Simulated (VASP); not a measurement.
# Quasiparticle energies of NaCl in VASP, part 4 of 5

How does the gap of NaCl change from the starting functional to GW? The cell is of the rock-salt type, one of the forms listed for this formula, which need not be the common one. The start is a cell from a database of measured crystal structures.

VASP 6.6.1, plane waves and PAW; the level of theory is named at each step.

So far, quasiparticle gap on the mesh (eV): step 4 (evGW0, evGW0 on PBE) 8.62; step 5 (evGW, evGW on PBE) 9.34. Also gap on the k-mesh (eV): step 3 (empty bands, functional PBE) 5.15.

The database entry behind the starting cell differs from later determinations by our own check (an axis about 0.4 % short against later determinations), so it need not match the best structure at ambient conditions.

**6. QPGW0**

This step: QPGW0 on PBE; plane waves and PAW (Cl_GW, Na_sv_GW) (VASP 6.6.1).

Here the orbitals are updated too, by diagonalising a Hermitian self-energy in the bands up to NBANDSGW.

File INCAR:

```
SYSTEM = NaCl
PREC = Accurate
ENCUT = 400
ISMEAR = 0
SIGMA = 0.01
LREAL = .FALSE.
GGA = PE
NBANDS = 288
ALGO = QPGW0
NELMGW = 4
ENCUTGW = 200
NOMEGA = 64
PRECFOCK = Fast
NBANDSGW = 24
LWAVE = .FALSE.
LCHARG = .FALSE.
```

File POSCAR:

```
NaCl
1.0
    0.0000000000      2.8100000000      2.8100000000
    2.8100000000      0.0000000000      2.8100000000
    2.8100000000      2.8100000000      0.0000000000
Cl Na
1 1
Direct
    0.5000000000      0.5000000000      0.5000000000
    0.0000000000      0.0000000000      0.0000000000
```

File KPOINTS:

```
Automatic mesh
0
Gamma
4 4 4
0 0 0
```

Potentials, in the order of the species: Cl_GW and Na_sv_GW (PBE family, release 64).

The run is started by

```sh
mpirun -np 8 vasp_std
```

The program printed:

```text
[banner, memory and clock lines left out]
running    8 mpi-ranks, on    1 nodes
 distrk:  each k-point on    8 cores,    1 groups
 distr:  one band on    1 cores,    8 groups

 POSCAR found type information on POSCAR ClNa
 POSCAR found :  2 types and       2 ions
 [... a notice as in an earlier step ...]

 [... a notice as in an earlier step ...]

 LDA part: xc-table for (Slater+PW92), standard interpolation
 found WAVECAR, reading the header
 POSCAR, INCAR and KPOINTS ok, starting setup
 FFT: planning ... GRIDC
 FFT: planning ... GRID_SOFT
 FFT: planning ... GRID
 reading WAVECAR
 the WAVECAR file was read successfully
 initial charge from wavefunction
 available memory per node:     71.10 GB, setting MAXMEM to     72806

 The Fermi energy was updated, please check that it is located mid-gap
 values below the HOMO (VB) or above the LUMO (CB) will cause erroneous energies
 E-fermi :   1.7043

 calculate exact exchange contribution
 the WAVEDER file was read successfully
energies w=
    0.000    0.000    1.242    0.000    2.481    0.000    3.714    0.000
    4.940    0.000    6.156    0.000    7.361    0.000    8.552    0.000
    9.729    0.000   10.891    0.000   12.037    0.000   13.167    0.000
   14.283    0.000   15.384    0.000   16.471    0.000   17.545    0.000
   18.608    0.000   19.661    0.000   20.705    0.000   21.743    0.000
   22.776    0.000   23.806    0.000   24.835    0.000   25.865    0.000
   26.900    0.000   27.940    0.000   28.989    0.000   30.050    0.000
   31.125    0.000   32.217    0.000   33.331    0.000   34.469    0.000
   35.636    0.000   36.836    0.000   38.074    0.000   39.355    0.000
   40.685    0.000   42.071    0.000   43.521    0.000   45.042    0.000
   46.646    0.000   48.344    0.000   50.148    0.000   52.074    0.000
   54.139    0.000   56.366    0.000   58.779    0.000   61.409    0.000
   64.292    0.000   67.474    0.000   71.009    0.000   74.968    0.000
   79.436    0.000   84.528    0.000   90.389    0.000   97.215    0.000
  105.268    0.000  114.918    0.000  126.691    0.000  141.371    0.000
  160.175    0.000  185.101    0.000  219.675    0.000  270.757    0.000
 responsefunction array rank=     296
 LDA part: xc-table for (Slater+PW92), standard interpolation

 min. memory requirement per mpi rank    300.4 MB, per node   2403.1 MB

 allocating   8 responsefunctions rank=   296
 shmem allocating  64 responsefunctions rank=   296
 response function shared by NCSHMEM nodes    1
 Doing            8  frequencies on each core in blocks of           64
NQ=   1    0.0000    0.0000    0.0000,
|.........|.........|.........|.........|.........|.........|.........|.........
 performed        397000 updates of chi_q(r,r)
[... 26 lines left out ...]
|.........|.........|.........|.........|.........|.........|.........|.........
 performed       6230000 updates of chi_q(r,r)
 total number of BLAS operations       4009.67 Gflops
 resolving degeneracies of screened two electron integrals

 calculate QP shifts <psi_nk| G(iteration)W_0 |psi_nk>: iteration 1

 QP shifts <psi_nk| G(iteration)W_0 |psi_nk>: iteration 1
 NQ=           1  operations          48
 NQ=           2  operations           6
 NQ=           3  operations          12
 NQ=           4  operations           8
 NQ=           5  operations           2
 NQ=           6  operations           4
 NQ=           7  operations          16
 NQ=           8  operations           8
 allocating   8 responsefunctions rank=   296
 shmem allocating  64 responsefunctions rank=   296
 response function shared by NCSHMEM nodes    1
 Doing            8  frequencies on each core in blocks of           64
NQ=   1    0.0000    0.0000    0.0000,
|.........|.........|.........|.........|.........|.........|.........|.........
 performed        397000 updates of chi_q(r,r)
[... 22 lines left out ...]
|.........|.........|.........|.........|.........|.........|.........|.........
 performed       5418000 updates of chi_q(r,r)
 total number of BLAS operations       3500.36 Gflops
NQ=   8   -0.2500    0.5000    0.2500,
|.........|.........|.........|.........|.........|.........|.........|.........
 performed       6230000 updates of chi_q(r,r)
 total number of BLAS operations       4009.67 Gflops
 resolving degeneracies of screened two electron integrals

 QP shifts <psi_nk| G(iteration)W_0 |psi_nk>: iteration 2
 NQ=           1  operations          48
 NQ=           2  operations           6
 NQ=           3  operations          12
 NQ=           4  operations           8
 NQ=           5  operations           2
 NQ=           6  operations           4
 NQ=           7  operations          16
 NQ=           8  operations           8
 allocating   8 responsefunctions rank=   296
 shmem allocating  64 responsefunctions rank=   296
 response function shared by NCSHMEM nodes    1
 Doing            8  frequencies on each core in blocks of           64
NQ=   1    0.0000    0.0000    0.0000,
|.........|.........|.........|.........|.........|.........|.........|.........
 performed        397000 updates of chi_q(r,r)
[... 3 lines left out ...]
 performed       1291000 updates of chi_q(r,r)
 total number of BLAS operations        852.56 Gflops
NQ=   3    0.5000    0.0000    0.0000,
|.........|.........|.........|.........|.........|.........|.........|.........
 performed       1937000 updates of chi_q(r,r)
 total number of BLAS operations       1234.99 Gflops
NQ=   4    0.2500    0.2500    0.0000,
|.........|.........|.........|.........|.........|.........|.........|.........
 performed       2735000 updates of chi_q(r,r)
 total number of BLAS operations       1772.03 Gflops
NQ=   5    0.5000    0.2500    0.0000,
|.........|.........|.........|.........|.........|.........|.........|.........
 performed       3851000 updates of chi_q(r,r)
 total number of BLAS operations       2487.16 Gflops
NQ=   6   -0.2500    0.2500    0.0000,
|.........|.........|.........|.........|.........|.........|.........|.........
 performed       4828000 updates of chi_q(r,r)
 total number of BLAS operations       3113.73 Gflops
NQ=   7    0.5000    0.5000    0.0000,
|.........|.........|.........|.........|.........|.........|.........|.........
 performed       5418000 updates of chi_q(r,r)
 total number of BLAS operations       3500.36 Gflops
NQ=   8   -0.2500    0.5000    0.2500,
|.........|.........|.........|.........|.........|.........|.........|.........
 performed       6230000 updates of chi_q(r,r)
 total number of BLAS operations       4009.67 Gflops
 resolving degeneracies of screened two electron integrals

 QP shifts <psi_nk| G(iteration)W_0 |psi_nk>: iteration 3
 NQ=           1  operations          48
 NQ=           2  operations           6
 NQ=           3  operations          12
 NQ=           4  operations           8
 NQ=           5  operations           2
 NQ=           6  operations           4
 NQ=           7  operations          16
 NQ=           8  operations           8
 allocating   8 responsefunctions rank=   296
 shmem allocating  64 responsefunctions rank=   296
 response function shared by NCSHMEM nodes    1
 Doing            8  frequencies on each core in blocks of           64
NQ=   1    0.0000    0.0000    0.0000,
|.........|.........|.........|.........|.........|.........|.........|.........
 performed        397000 updates of chi_q(r,r)
 total number of BLAS operations        254.56 Gflops
NQ=   2    0.2500    0.0000    0.0000,
|.........|.........|.........|.........|.........|.........|.........|.........
 performed       1291000 updates of chi_q(r,r)
 total number of BLAS operations        852.56 Gflops
NQ=   3    0.5000    0.0000    0.0000,
|.........|.........|.........|.........|.........|.........|.........|.........
 performed       1937000 updates of chi_q(r,r)
 total number of BLAS operations       1234.99 Gflops
NQ=   4    0.2500    0.2500    0.0000,
|.........|.........|.........|.........|.........|.........|.........|.........
 performed       2735000 updates of chi_q(r,r)
 total number of BLAS operations       1772.03 Gflops
NQ=   5    0.5000    0.2500    0.0000,
|.........|.........|.........|.........|.........|.........|.........|.........
 performed       3851000 updates of chi_q(r,r)
 total number of BLAS operations       2487.16 Gflops
NQ=   6   -0.2500    0.2500    0.0000,
|.........|.........|.........|.........|.........|.........|.........|.........
 performed       4828000 updates of chi_q(r,r)
 total number of BLAS operations       3113.73 Gflops
NQ=   7    0.5000    0.5000    0.0000,
|.........|.........|.........|.........|.........|.........|.........|.........
 performed       5418000 updates of chi_q(r,r)
 total number of BLAS operations       3500.36 Gflops
NQ=   8   -0.2500    0.5000    0.2500,
|.........|.........|.........|.........|.........|.........|.........|.........
 performed       6230000 updates of chi_q(r,r)
 total number of BLAS operations       4009.67 Gflops
 resolving degeneracies of screened two electron integrals

 QP shifts <psi_nk| G(iteration)W_0 |psi_nk>: iteration 4
 NQ=           1  operations          48
 NQ=           2  operations           6
 NQ=           3  operations          12
 NQ=           4  operations           8
 NQ=           5  operations           2
 NQ=           6  operations           4
 NQ=           7  operations          16
 NQ=           8  operations           8
 entering main loop
```

Wall time 3.6 min (8 MPI ranks of Intel Xeon 6975P-C (Granite Rapids), shared host); peak memory 3.3 GiB; 25 min of CPU time.

OUTCAR, selected parts (step 6):

```text
   NELECT =      16.0000    total number of electrons

 E-fermi :   1.7043

 QP shifts <psi_nk| G(iteration)W_0 |psi_nk>: iteration 1
 k-point   1 :       0.0000    0.0000    0.0000
  band No. DFT-energies  QP-energies  QP-e(diag)   sigma(DFT)    Z            occupation
    ...
      5     -13.5558     -15.2165     -15.1962     -15.8632       0.7109       2.0000
      6      -0.8730      -2.9882      -2.9873      -3.5362       0.7939       2.0000
      7      -0.8730      -2.9882      -2.9873      -3.5362       0.7939       2.0000
      8      -0.8730      -2.9882      -2.9873      -3.5362       0.7939       2.0000
      9       4.2815       5.1162       5.1244       5.2720       0.8509       0.0000
     10      10.1751      11.2879      11.3277      11.5508       0.8378       0.0000
     11      10.1751      11.2879      11.3277      11.5508       0.8378       0.0000
     12      10.1751      11.2879      11.3277      11.5508       0.8378       0.0000
    ...

     23      26.7375      26.7375      26.7375      26.7375       1.0000       0.0000
     24      26.7375      26.7375      26.7375      26.7375       1.0000       0.0000

 k-point   2 :       0.2500    0.0000    0.0000
  band No. DFT-energies  QP-energies  QP-e(diag)   sigma(DFT)    Z            occupation
    ...
      5     -13.3884     -15.0336     -15.0161     -15.6767       0.7113       2.0000
      6      -1.9850      -4.2189      -4.2087      -4.7974       0.7907       2.0000
      7      -1.0117      -3.1676      -3.1526      -3.7072       0.7943       2.0000
      8      -1.0117      -3.1676      -3.1526      -3.7072       0.7943       2.0000
      9       5.7544       6.6462       6.6552       6.8249       0.8415       0.0000
     10       9.1314      10.1202      10.1491      10.3535       0.8328       0.0000
     11      10.4585      11.6706      11.7047      11.9535       0.8336       0.0000
     12      10.4585      11.6706      11.7047      11.9535       0.8336       0.0000
    ...

     24      25.5034      25.5034      25.5034      25.5034       1.0000       0.0000

 QP shifts <psi_nk| G(iteration)W_0 |psi_nk>: iteration 2
 k-point   1 :       0.0000    0.0000    0.0000
  band No. DFT-energies  QP-energies  QP-e(diag)   sigma(DFT)    Z            occupation
    ...
      5     -15.2165     -15.7445     -15.7355     -15.9497       0.7078       2.0000
      6      -2.9882      -3.3501      -3.3501      -3.4423       0.7968       2.0000
      7      -2.9882      -3.3501      -3.3501      -3.4423       0.7968       2.0000
      8      -2.9882      -3.3501      -3.3501      -3.4423       0.7968       2.0000
      9       5.1162       5.2195       5.2102       5.2263       0.8531       0.0000
     10      11.2879      11.4019      11.4041      11.4261       0.8412       0.0000
     11      11.2879      11.4019      11.4041      11.4261       0.8412       0.0000
     12      11.2879      11.4019      11.4041      11.4261       0.8412       0.0000
    ...

 QP shifts <psi_nk| G(iteration)W_0 |psi_nk>: iteration 3
 k-point   1 :       0.0000    0.0000    0.0000
  band No. DFT-energies  QP-energies  QP-e(diag)   sigma(DFT)    Z            occupation
    ...
      5     -15.7445     -15.9205     -15.9126     -15.9811       0.7102       2.0000
      6      -3.3501      -3.4596      -3.4597      -3.4873       0.7989       2.0000
      7      -3.3501      -3.4596      -3.4597      -3.4873       0.7989       2.0000
      8      -3.3501      -3.4596      -3.4597      -3.4873       0.7989       2.0000
      9       5.2195       5.2366       5.2253       5.2263       0.8529       0.0000
     10      11.4019      11.4140      11.4150      11.4175       0.8413       0.0000
     11      11.4019      11.4140      11.4150      11.4175       0.8413       0.0000
     12      11.4019      11.4140      11.4150      11.4175       0.8413       0.0000
    ...

     24      27.5548      27.5548      27.5548      27.5548       1.0000       0.0000

 QP shifts <psi_nk| G(iteration)W_0 |psi_nk>: iteration 4
 k-point   1 :       0.0000    0.0000    0.0000
  band No. DFT-energies  QP-energies  QP-e(diag)   sigma(DFT)    Z            occupation
    ...
      5     -15.9205     -15.9844     -15.9764     -15.9991       0.7110       2.0000
      6      -3.4596      -3.5051      -3.5051      -3.5166       0.7996       2.0000
      7      -3.4596      -3.5051      -3.5051      -3.5166       0.7996       2.0000
      8      -3.4596      -3.5051      -3.5051      -3.5166       0.7996       2.0000
      9       5.2366       5.2430       5.2317       5.2308       0.8528       0.0000
     10      11.4140      11.4176      11.4186      11.4195       0.8414       0.0000
     11      11.4140      11.4176      11.4186      11.4195       0.8414       0.0000
     12      11.4140      11.4176      11.4186      11.4195       0.8414       0.0000
    ...

[... 16 parts as in an earlier step ...]

[... 29 further parts left out ...]
```

Numbers from this step:

- quasiparticle gap on the mesh: 8.748 eV
- smallest direct quasiparticle gap on the mesh: 8.748 eV

QP gap by iteration, by row:

| iteration | gap (eV) | direct gap (eV) |
| --- | --- | --- |
| 1 | 8.104 | 8.104 |
| 2 | 8.57 | 8.57 |
| 3 | 8.696 | 8.696 |
| 4 | 8.748 | 8.748 |

GW takes the gap from 5.155 to 8.748 eV. That is +125 meV against evGW0 on PBE. The last pass still moved it by +52 meV. The value holds for 288 bands, ENCUTGW = 200 eV and this mesh, and isn't shown to be converged in them.

**7. Orbitals for another starting point**

This step: PBE; plane waves and PAW (Cl_GW, Na_sv_GW) (VASP 6.6.1).

A hybrid converges faster from good orbitals, so a cheap PBE run writes WAVECAR first.

File INCAR:

```
SYSTEM = NaCl
PREC = Accurate
ENCUT = 400
EDIFF = 1E-05
NELM = 100
ISMEAR = 0
SIGMA = 0.01
LREAL = .FALSE.
ALGO = Normal
GGA = PE
NBANDS = 14
LORBIT = 11
LWAVE = .TRUE.
LCHARG = .FALSE.
KPAR = 8
```

POSCAR is that of step 6.

KPOINTS is that of step 6.

The run is started by

```sh
mpirun -np 8 vasp_std
```

The program printed:

```text
[banner, memory and clock lines left out]
running    8 mpi-ranks, on    1 nodes
 distrk:  each k-point on    1 cores,    8 groups
 distr:  one band on    1 cores,    1 groups

 POSCAR found type information on POSCAR ClNa
 POSCAR found :  2 types and       2 ions
 [... a notice as in an earlier step ...]

 LDA part: xc-table for (Slater+PW92), standard interpolation
 POSCAR, INCAR and KPOINTS ok, starting setup
 FFT: planning ... GRIDC
 FFT: planning ... GRID_SOFT
 FFT: planning ... GRID
 WAVECAR not read
 entering main loop
       N       E                     dE             d eps       ncg     rms          rms(c)
[... 10 cycles as in an earlier step ...]
DAV:  11    -0.884816379790E+01   -0.15874E-05   -0.25066E-06   208   0.135E-02
   1 F= -.88481638E+01 E0= -.88481638E+01  d E =-.245248E-19
 writing wavefunctions
```

Wall time 1.8 s (8 MPI ranks); peak memory 1.2 GiB; 8.2 s of CPU time.

From OUTCAR (step 7):

```text
   NELECT =      16.0000    total number of electrons

 E-fermi :  -0.8125

 k-point     1 :       0.0000    0.0000    0.0000
  band No.  band energies     occupation
    ...
      4     -21.6737      2.00000
      5     -13.5561      2.00000
      6      -0.8733      2.00000
      7      -0.8733      2.00000
      8      -0.8733      2.00000
      9       4.2811      0.00000
     10      10.1750      0.00000
     11      10.1750      0.00000
     12      10.1750      0.00000
     13      12.2617      0.00000
    ...

  Total        0.0214214      0.0214214      0.0214214      0.0000000      0.0000000      0.0000000
  in kB        0.7734112      0.7734112      0.7734112      0.0000000      0.0000000      0.0000000
  external PRESSURE =       0.7734112 kB  Pullay stress =       0.0000000 kB

 POSITION                                       TOTAL-FORCE (eV/Angst)
 -----------------------------------------------------------------------------------
      2.81000      2.81000      2.81000         0.000000     -0.000000     -0.000000
      0.00000      0.00000      0.00000         0.000000      0.000000      0.000000
 -----------------------------------------------------------------------------------
    total drift:                                0.000000      0.000000      0.000000

  FREE ENERGIE OF THE ION-ELECTRON SYSTEM (eV)
  ---------------------------------------------------
  free  energy   TOTEN  =        -8.8481637979 eV

  energy  without entropy=       -8.8481637979  energy(sigma->0) =       -8.84816380

[... 9 parts as in an earlier step ...]

[... 8 further parts left out ...]
```

Numbers from this step:

| Item | Value |
| --- | --- |
| Fermi energy | -0.8125 eV |
| pressure | 0.07734 GPa |
| gap on the k-mesh | 5.154 eV |
| least direct gap on the k-mesh | 5.154 eV |

The run ends at a pressure of 0.08 GPa.

**Correction: the frequency grid was too coarse**

The main run discussed here is from an earlier part, so its input isn't shown above.

One setting of the run of evGW0 on PBE for NaCl with 288 bands and a gap of 8.623 eV needs a second look, although the log doesn't warn of it: the frequency grid. NOMEGA = 64 has to cover frequencies up to 271 eV, and near 10 eV its points are 1.16 eV apart. Unless CSHIFT is set, fewer frequencies also mean a wider broadening of the response, and a wide broadening shifts the quasiparticle levels.

The cure is more frequencies, with the end of the grid's dense part (OMEGAMAX) set by hand. CSHIFT is fixed as well, or the broadening would change with every grid. After a fresh ground state and empty bands, the GW step runs with these changes:

```diff
-NOMEGA = 64
+NOMEGA = 384
+MAXMEM = 1400
+OMEGAMAX = 30
+CSHIFT = 0.2
```

MAXMEM only caps each rank's memory. All runs of the test:

| run | NOMEGA | OMEGAMAX (eV) | CSHIFT (eV) | spacing near 10 eV (eV) | gap (eV) | wall time |
| --- | --- | --- | --- | --- | --- | --- |
| first run | 64 | default | default | 1.16 | 8.623 | 88 s |
| the same again | 64 | default | default | 1.16 | 8.623 | 5.5 min |
| test | 192 | 30 | 0.4 | 0.30 | 8.602 | 7.9 min |
| test | 192 | 30 | 0.2 | 0.30 | 8.589 | 8 min |
| rerun | 384 | 30 | 0.2 | 0.15 | 8.589 | 11 min |

Doubling the grid from 192 to 384 points moves the gap by under 1 meV. Halving the broadening from 0.4 to 0.2 eV moves it by 13 meV. That leaves about 0.02 eV of doubt from the frequency integration. The first run was on 8 MPI ranks of Intel Xeon 6975P-C (Granite Rapids), shared host. The new runs used another build of VASP 6.6.1, on 8 MPI ranks of AMD EPYC (Zen 4) in a virtual machine, shared host.

Each of these GW runs was repeated in this way:

| run | first gap (eV) | rerun (eV) | change (eV) | NOMEGA | last doubling (eV) | wall time, on various hosts |
| --- | --- | --- | --- | --- | --- | --- |
| evGW0 on PBE | 8.623 | 8.589 | -0.034 | 64 → 384 | 0.000 | 88 s (8 ranks) → 11 min (8 ranks) |
| evGW on PBE | 9.343 | 9.330 | -0.013 | 64 → 384 | -0.005 | 87 s (8 ranks) → 5.6 min (8 ranks) |
| QPGW0 on PBE (step 6) | 8.748 | 8.727 | -0.021 | 64 → 384 | +0.010 | 3.6 min (8 ranks) → 13 min (8 ranks) |

The gaps move by -0.034 to -0.013 eV. The reruns' values replace the first ones, but for the doubts below. Anything else that rests on VASP's first quasiparticle levels still carries the first grid's error. The reruns keep the bands, response cutoff and k mesh of the first, so they say nothing about convergence in those.

- EvGW on PBE. The last of its 4 passes still moves the gap by 0.06 eV, so it hasn't reached self-consistency.
- QPGW0 on PBE (step 6). Iterated levels are sensitive to grid and broadening: over the finer runs of its series the gap ranges from 8.72 to 8.73 eV, so the rerun's is at least that uncertain. The last of its 4 passes still moves the gap by 0.05 eV, so it hasn't reached self-consistency.

(Part 4 of 5 ends here.)

[Lines on the potential files, build, host, timing and source positions are cut from VASP's logs without a mark.]

[Logs are printed without paths, hosts, clocks, repeated set-up lines and the standing remarks that a program may print on its own settings, such as how far it seeks lower states.]

[Hosts, paths, dates, database ids (printed as entryN), source tags and the programs' standing remarks are cut or masked in the printed files.]

[Pressures printed for these runs are not shown converged in the cutoff: they can be off by several GPa and have the wrong sign.]

[In band tables of VASP the shares of atoms and orbitals are scaled to a sum of 1 inside the atoms' spheres.]
